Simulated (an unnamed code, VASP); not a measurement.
# Cross-check of Pt (100) between VASP and the unnamed code, part 2 of 2

Wanted: the spread between two codes on one cell, functional and k mesh. The cell is taken from a series of runs on this material, whose earlier steps may have relaxed, scaled, displaced or heated it; both programs get it as it stands.

VASP 6.6.1 and the unnamed code.

So far: The structure; VASP: single point, r2SCAN.

## Step 3: unnamed code: single point, r2SCAN

Level of this step: the unnamed code beside VASP: Kohn-Sham DFT, plane waves, r2SCAN (unnamed code).

The unnamed code runs on its default PAW (the set named soft_2) files.

The same cell, functional, mesh and smearing now go to the unnamed code, which takes its cutoff from its data sets.

File input.yaml:

```yaml
crystal:
  lattice:
    - [2.7718585823, 0.0, 0.0]
    - [0.0, 2.7718585823, 0.0]
    - [0.0, 0.0, 29.76]
  atoms:
    - { symbol: Pt, position: [0.0, 0.0, 0.3024193548] }
    - { symbol: Pt, position: [0.5, 0.5, 0.3682795699] }
    - { symbol: Pt, position: [0.0, 0.0, 0.4341397849] }
    - { symbol: Pt, position: [0.5, 0.5, 0.5] }
    - { symbol: Pt, position: [0.0, 0.0, 0.5658602151] }
    - { symbol: Pt, position: [0.5, 0.5, 0.6317204301] }
    - { symbol: Pt, position: [0.0, 0.0, 0.6975806452] }
kpoints:
  mp_grid: { grid: [15, 15, 1] }
hamiltonian:
  xc: r2scan
scf:
  occupations: { method: fermi_dirac, width: 0.1 }
  convergence: { dr2_threshold: 1.0e-09 }
efield:
  axis: 3
  dipole_correction: true
  ramp_position: 0.97
  ramp_width: 0.06
output:
  write_potential: true
  write_density: true
  volumetric_format: npy
```

Run with:

```bash
> dft run input.yaml --threads 4 --pin off --max-ram 6144MiB --backend cpu --events-out ev --progress --plain --runs-dir out
```

Numbers of over 12 decimals in the logs are rounded to 6 here.

Output:

```text
Engine: dft, aarch64-unknown-linux-gnu
Pseudopotentials: kind: paw
Pseudopotential: Pt, paw, valence charge 18, recommended cutoff 500 eV (meta_gga), Pt.paw
Functional definition: r2SCAN
  parameter k0 = 0.174
  parameter k1 = 0.065
  parameter a1 = 4.9479
  exchange = r2scan_x(k0 = k0, k1 = k1, a1 = a1)
  correlation = r2scan_c
Crystal: 7 atoms, lattice volume = 228.652 Å³
Basis set: ecut = 500 eV, 5725 PW (Γ), exchange–correlation on 96×96×900 points (64 copies of the dense FFT grid, shifted against one another)
Bands: 76, of which v1, the nominal top of the filled ones, is band 63 counted from 1 (62 counted from 0)
Symmetry: 8 space group operations
k-points: 36 of 225
Non-local potential: Pt, projectors of the file, l = 0: 3, l = 1: 2, l = 2: 2, l = 3: 1
PAW form: soft (Blöchl's): semilocal exchange-correlation on the pseudo side does not see the compensation charge
PAW frozen core: Pt, regenerated for the run's functional (the file was generated under x = pbe(κ = 0.804, μ = 0.219515), c = pbe(β = 0.066725))
PAW one-centre angular grid: Pt, 590 points (default); XC on 160 Gauss nodes
Initial density: superposition of atomic densities (neutral atoms: chi_scale 0, normalization atom), corrected by the library's trained network
Initial wavefunctions: pseudopotential atomic-orbital guess
Functional: x = r2scan, c = r2scan; τ floored in thin density (d = 2e-4 eV/Å³)
SCF iter   1: F=—  HF=-87755.817021 eV  |F-HF|=—  |Δ(HF+E_count)|=         —  Δρ=1.96e-2  dr2=1.11e1  dr2_τ=1.63e-1  ethr=1.77e-3  p=-0.000 e·Å  D=-4.49e-14 V/Å  ΔV_dip=0.00 eV  dr2_dipole=2.18e-8  V_vac-E_F(+/−)=5.47/5.47 eV  ⟨swp⟩=7.8  Hψ=11739  notcnv=0  defer=68
efield: sawtooth ramp at fractional position 0.9700 (set: `efield.ramp_position`, or a place that a band, a saddle search or an elastic batch's reference lends), width 0.0600; the density the first Hamiltonian is built on has a dipole p = -0.000 e·Å; the dipole correction subtracts the counter field D = -4.49e-14 V/Å, which shifts the + side's vacuum level by +0.00 eV against the − side's; the planar-averaged density in the ramp window peaks in size at 4.9e-6 e/Å³
preconditioner: auto → LDOS  [metal: Δε(μ)=0.027 eV  Ē_g=8.085 eV  σ=0.100 eV  W_gap=0.07  n_scr=58 (ndim 8)  ℏωp=20.5 eV  f_vac=0.495  D(μ)=10.83/eV (n_scr^D=94)  β→1.0]
SCF iter   2: F=—  HF=-87755.746130 eV  |F-HF|=—  |Δ(HF+E_count)|=   7.09e-2  Δρ=8.94e-3  dr2=2.90e-1  dr2_τ=7.43e-2  ethr=1.77e-3  p=-0.000 e·Å  D=-4.43e-6 V/Å  ΔV_dip=0.00 eV  dr2_dipole=4.10e-8  V_vac-E_F(+/−)=5.70/5.70 eV  ⟨swp⟩=3.4  Hψ=4707  notcnv=0  defer=109
SCF iter   3: F=—  HF=-87755.728023 eV  |F-HF|=—  |Δ(HF+E_count)|=   1.81e-2  Δρ=4.36e-3  dr2=1.11e-1  dr2_τ=1.43e-2  ethr=2.30e-4  p=0.000 e·Å  D=1.98e-6 V/Å  ΔV_dip=-0.00 eV  dr2_dipole=1.31e-9  V_vac-E_F(+/−)=5.69/5.69 eV  ⟨swp⟩=2.7  Hψ=5902  notcnv=0  defer=109
SCF iter   4: F=—  HF=-87755.711072 eV  |F-HF|=—  |Δ(HF+E_count)|=   1.70e-2  Δρ=7.02e-4  dr2=2.06e-3  dr2_τ=1.27e-4  ethr=8.78e-5  p=0.000 e·Å  D=2.06e-6 V/Å  ΔV_dip=-0.00 eV  dr2_dipole=1.02e-9  V_vac-E_F(+/−)=5.75/5.75 eV  ⟨swp⟩=2.3  Hψ=4700  notcnv=0  defer=110
SCF iter   5: F=—  HF=-87755.711059 eV  |F-HF|=—  |Δ(HF+E_count)|=   1.37e-5  Δρ=3.68e-4  dr2=9.94e-4  dr2_τ=2.11e-5  ethr=1.63e-6  p=0.000 e·Å  D=4.25e-7 V/Å  ΔV_dip=-0.00 eV  dr2_dipole=5.29e-11  V_vac-E_F(+/−)=5.74/5.74 eV  ⟨swp⟩=3.0  Hψ=5088  notcnv=0  defer=110
SCF iter   6: F=—  HF=-87755.711065 eV  |F-HF|=—  |Δ(HF+E_count)|=   6.65e-6  Δρ=1.89e-4  dr2=3.01e-4  dr2_τ=2.24e-6  ethr=7.89e-7  p=-0.000 e·Å  D=-1.22e-7 V/Å  ΔV_dip=0.00 eV  dr2_dipole=1.04e-11  V_vac-E_F(+/−)=5.74/5.74 eV  ⟨swp⟩=1.4  Hψ=2689  notcnv=0  defer=110
SCF iter   7: F=—  HF=-87755.711061 eV  |F-HF|=—  |Δ(HF+E_count)|=   4.16e-6  Δρ=6.73e-5  dr2=2.06e-5  dr2_τ=6.50e-7  ethr=2.39e-7  p=-0.000 e·Å  D=-2.02e-7 V/Å  ΔV_dip=0.00 eV  dr2_dipole=2.11e-12  V_vac-E_F(+/−)=5.74/5.74 eV  ⟨swp⟩=1.4  Hψ=2828  notcnv=0  defer=110
SCF iter   8: F=—  HF=-87755.711069 eV  |F-HF|=—  |Δ(HF+E_count)|=   7.98e-6  Δρ=1.44e-5  dr2=7.09e-7  dr2_τ=1.36e-7  ethr=1.63e-8  p=-0.000 e·Å  D=-4.19e-10 V/Å  ΔV_dip=0.00 eV  dr2_dipole=4.38e-13  V_vac-E_F(+/−)=5.74/5.74 eV  ⟨swp⟩=2.0  Hψ=3853  notcnv=0  defer=110
SCF iter   9: F=—  HF=-87755.711085 eV  |F-HF|=—  |Δ(HF+E_count)|=   1.59e-5  Δρ=4.99e-6  dr2=1.54e-7  dr2_τ=5.83e-9  ethr=5.63e-10  p=-0.000 e·Å  D=-7.44e-9 V/Å  ΔV_dip=0.00 eV  dr2_dipole=1.17e-12  V_vac-E_F(+/−)=5.74/5.74 eV  ⟨swp⟩=3.1  Hψ=5218  notcnv=0  defer=111
SCF iter  10: F=—  HF=-87755.711085 eV  |F-HF|=—  |Δ(HF+E_count)|=   2.21e-8  Δρ=2.25e-6  dr2=1.39e-8  dr2_τ=8.78e-10  ethr=1.23e-10  p=0.000 e·Å  D=4.19e-9 V/Å  ΔV_dip=-0.00 eV  dr2_dipole=4.34e-13  V_vac-E_F(+/−)=5.74/5.74 eV  ⟨swp⟩=2.1  Hψ=3763  notcnv=0  defer=111
SCF iter  11: F=—  HF=-87755.711085 eV  |F-HF|=—  |Δ(HF+E_count)|=   5.91e-9  Δρ=7.77e-7  dr2=2.81e-9  dr2_τ=9.48e-11  ethr=1.10e-11  p=0.000 e·Å  D=4.01e-9 V/Å  ΔV_dip=-0.00 eV  dr2_dipole=1.17e-13  V_vac-E_F(+/−)=5.74/5.74 eV  ⟨swp⟩=2.1  Hψ=4345  notcnv=0  defer=111
iter 12 met the thresholds in force, and the SCF goes on: an eigenvalue changes by 7.82 meV, over its tolerance of 1.13 meV (output.eigenvalues, Limitations)
SCF iter  12: F=-87755.711085 eV  HF=-87755.711085 eV  |F-HF|=5.97e-10  |Δ(HF+E_count)|=   1.18e-9  Δρ=3.08e-7  dr2=6.98e-10  dr2_τ=1.42e-11  ethr=1.00e-12  p=-0.000 e·Å  D=-2.96e-9 V/Å  ΔV_dip=0.00 eV  dr2_dipole=2.21e-14  V_vac-E_F(+/−)=5.74/5.74 eV  ⟨swp⟩=12.4  Hψ=8644  notcnv=0
iter 13 met the thresholds in force, and the SCF goes on: an eigenvalue changes by 6.38 meV, over its tolerance of 1.04 meV (output.eigenvalues, Limitations)
SCF iter  13: F=-87755.711085 eV  HF=-87755.711085 eV  |F-HF|=1.46e-10  |Δ(HF+E_count)|=  2.04e-10  Δρ=1.66e-7  dr2=1.18e-10  dr2_τ=3.35e-12  ethr=1.00e-12  p=0.000 e·Å  D=2.83e-9 V/Å  ΔV_dip=-0.00 eV  dr2_dipole=3.10e-15  V_vac-E_F(+/−)=5.74/5.74 eV  ⟨swp⟩=2.4  Hψ=6161  notcnv=0
Mixer restart at iter 13: flushing history
SCF iter  14: F=-87755.711085 eV  HF=-87755.711085 eV  |F-HF|=6.06e-8  |Δ(HF+E_count)|=   2.14e-9  Δρ=1.59e-6  dr2=6.15e-8  dr2_τ=8.12e-10  ethr=1.00e-12  p=-0.000 e·Å  D=-6.72e-8 V/Å  ΔV_dip=0.00 eV  dr2_dipole=2.57e-11  V_vac-E_F(+/−)=5.74/5.74 eV  ⟨swp⟩=2.0  Hψ=3922  notcnv=0  κ⁻¹=1.0e0(r=1)
SCF iter  15: F=-87755.711085 eV  HF=-87755.711085 eV  |F-HF|=5.05e-8  |Δ(HF+E_count)|=  2.91e-10  Δρ=1.36e-6  dr2=4.82e-8  dr2_τ=5.87e-10  ethr=1.00e-12  p=-0.000 e·Å  D=-2.17e-7 V/Å  ΔV_dip=0.00 eV  dr2_dipole=2.34e-9  V_vac-E_F(+/−)=5.74/5.74 eV  ⟨swp⟩=2.0  Hψ=3438  notcnv=0  κ⁻¹=2.1e-2(r=2)
SCF iter  16: F=-87755.711084 eV  HF=-87755.711085 eV  |F-HF|=1.31e-6  |Δ(HF+E_count)|=   2.62e-9  Δρ=3.11e-6  dr2=8.26e-7  dr2_τ=2.98e-9  ethr=1.00e-12  p=0.000 e·Å  D=2.41e-6 V/Å  ΔV_dip=-0.00 eV  dr2_dipole=4.91e-7  V_vac-E_F(+/−)=5.74/5.74 eV  ⟨swp⟩=2.0  Hψ=3527  notcnv=0  κ⁻¹=2.7e-3(r=3)
SCF iter  17: F=-87755.711085 eV  HF=-87755.711085 eV  |F-HF|=1.09e-9  |Δ(HF+E_count)|=   3.61e-9  Δρ=2.06e-7  dr2=8.29e-10  dr2_τ=1.21e-11  ethr=1.00e-12  p=0.000 e·Å  D=5.28e-10 V/Å  ΔV_dip=-0.00 eV  dr2_dipole=1.35e-10  V_vac-E_F(+/−)=5.74/5.74 eV  ⟨swp⟩=3.6  Hψ=6828  notcnv=0
SCF 1 converged in 17 iterations: F = -87755.711085 eV  dr2 = 8.29e-10
  greatest PAW one-centre occupation: 1.000 electrons in one spin orbital (limit 2), on the Pt atom at site 2 (counted from 0), in its partial waves of l = 0
WARN: The output density's exchange-correlation potential varies sharply where the density is thin. Do not read a vacuum level from v_tot or v_xc, or from such a field of the output density. On a cell that repeats whose density bears no net charge and no dipole along the vacuum's axis use v_es (v_loc + v_h of the components); under efield.dipole_correction with no amplitude use v_es + v_field, which holds any externa [...]
SCF converged after 17 iterations
an eigenvalue changed by more than its tolerance at an iteration that met the thresholds in force, so the SCF went on 2 times, its first undamped step at iteration 13: the last check found none over its tolerance
Free energy (F): -87755.711085 eV
Harris-Foulkes:  -87755.711085 eV  (|F-HF|=1.09e-9)
Internal energy: -87755.339227 eV  (E = F + TS)
E sigma→0 (E₀):  -87755.525156 eV
Entropy (-TS):   -0.371858 eV (-53.123 meV/atom)
Fermi energy:    7.555081 eV
Dipole field:    D = 0.000015 V/Å  (p = 0.000018 e·Å, saw-weighted, corrected)
Work function:   Φ+ = 5.7404 eV   Φ− = 5.7408 eV
Levels:          The Fermi level and band energies are counted from a zero that moves with the ramp; work functions are not
--- Per-component energies (eV) ---
  E_band       = -2962.720491
  E_kinetic    = 4463.899317
  E_local      = -282516.666820  (includes V_loc(G=0)·N_el)
  E_nonlocal   = 1416.402304
  E_hartree    = 138983.699894
  E_xc         = -1748.436464
  E_vxc        = -2359.737151  (∫ρ·V_xc dr)
  E_paw        = -66360.101707  (= ΣΔE_a)
  E_vpaw       = -2085.226933  (= ΣTr[D̂ρ^β])
  E_aug_tail   = 0.001048  (compensation charges beyond the density's cutoff)
  E_vtau       = 151.212921  (kinetic-family band-sum trace: ∫τ·v_τ [+ j·A + Jᵃ·Aᵃ] dr)
  E_efield     = 0.000000  (sawtooth field / dipole correction)
  E_vefield    = 0.000000  (∫n·V_field dr)
  E_ewald      = 118007.483664
  E_core_change = -1.620461  (= ΣΔE_core)
  E_smearing   = -0.371858  (= −TS)
  E_closure    = -0.000000  (closes the sum)
  Σ components = -87755.711085   (vs F -87755.711085, Δ=0.00e0)
--- Band table (eV; the first three rows and the last of 36) ---
  k-point 0: bands = [... 59 lower, 6.7242, 6.8573, 6.9616, 7.2352, 7.5141, 7.5141, 7.5772, 7.6116, ... 9 higher]
  k-point 1: bands = [... 59 lower, 6.5456, 7.0156, 7.0875, 7.1754, 7.2109, 7.4844, 7.5185, 7.6596, ... 9 higher]
  k-point 2: bands = [... 59 lower, 6.4527, 6.6416, 6.8310, 7.0922, 7.2285, 7.3153, 7.4638, 7.7856, ... 9 higher]
  k-point 35: bands = [... 59 lower, 7.9999, 8.0131, 8.5898, 8.6244, 10.0422, 10.7406, 11.7257, 12.3560, ... 9 higher]
```

It took 2.8 min on 4 threads of Arm Neoverse N1, shared host.

The column dr2 measures how far the density is from self-consistency, as an energy; F and HF (Harris–Foulkes) agree once it is small.

## Step 4: Side by side

Known differences besides the potentials themselves: VASP keeps PBE cores, the unnamed code makes them for the functional; the data sets hold 126 valence electrons in the unnamed code (on its default PAW (the set named soft_2) files) and 70 in VASP; the cutoff is 500 eV in the unnamed code and 440 eV in VASP. Total energies have different zeros and are not compared.

Compared:

| quantity | unnamed code | VASP | difference |
| --- | --- | --- | --- |
| work function, lower of the two faces (eV) | 5.74 | 5.74 | 0.00 |
| work function, higher of the two faces (eV) | 5.74 | 5.74 | 0.00 |

VASP's last cycles still show a density residual of 3e-03, so its state may not be settled. Where the cell holds vacuum, a pressure given here is an average over it and none of the material.

## Step 5: Summary of results

```yaml
difference_in_work_function_lower_of_the_two_faces_single_point_r2scan: -0.0015 eV
```

In words: The difference in work function, lower of the two faces is -0.0015 eV (single point, r2SCAN). The data sets hold unlike numbers of valence electrons (126 in the unnamed code and 70 in VASP), so part of the differences may come from the potentials. VASP runs on this material, other cells and data sets included, that failed, at least at their first try: single point, r2SCAN (not converged). Such differences can come from data sets, numerical settings and the points named under the comparisons, not from the functional's error against experiment.

[Lines on the potential files, build, host, timing and source positions are cut from VASP's logs without a mark.]

[Logs are printed without paths, hosts, clocks, repeated set-up lines and the standing remarks that a program may print on its own settings, such as how far it seeks lower states.]

[Hosts, paths, dates, database ids (printed as entryN), source tags and the programs' standing remarks are cut or masked in the printed files.]

[VASP runs that did not converge can be left out without a line of their own.]
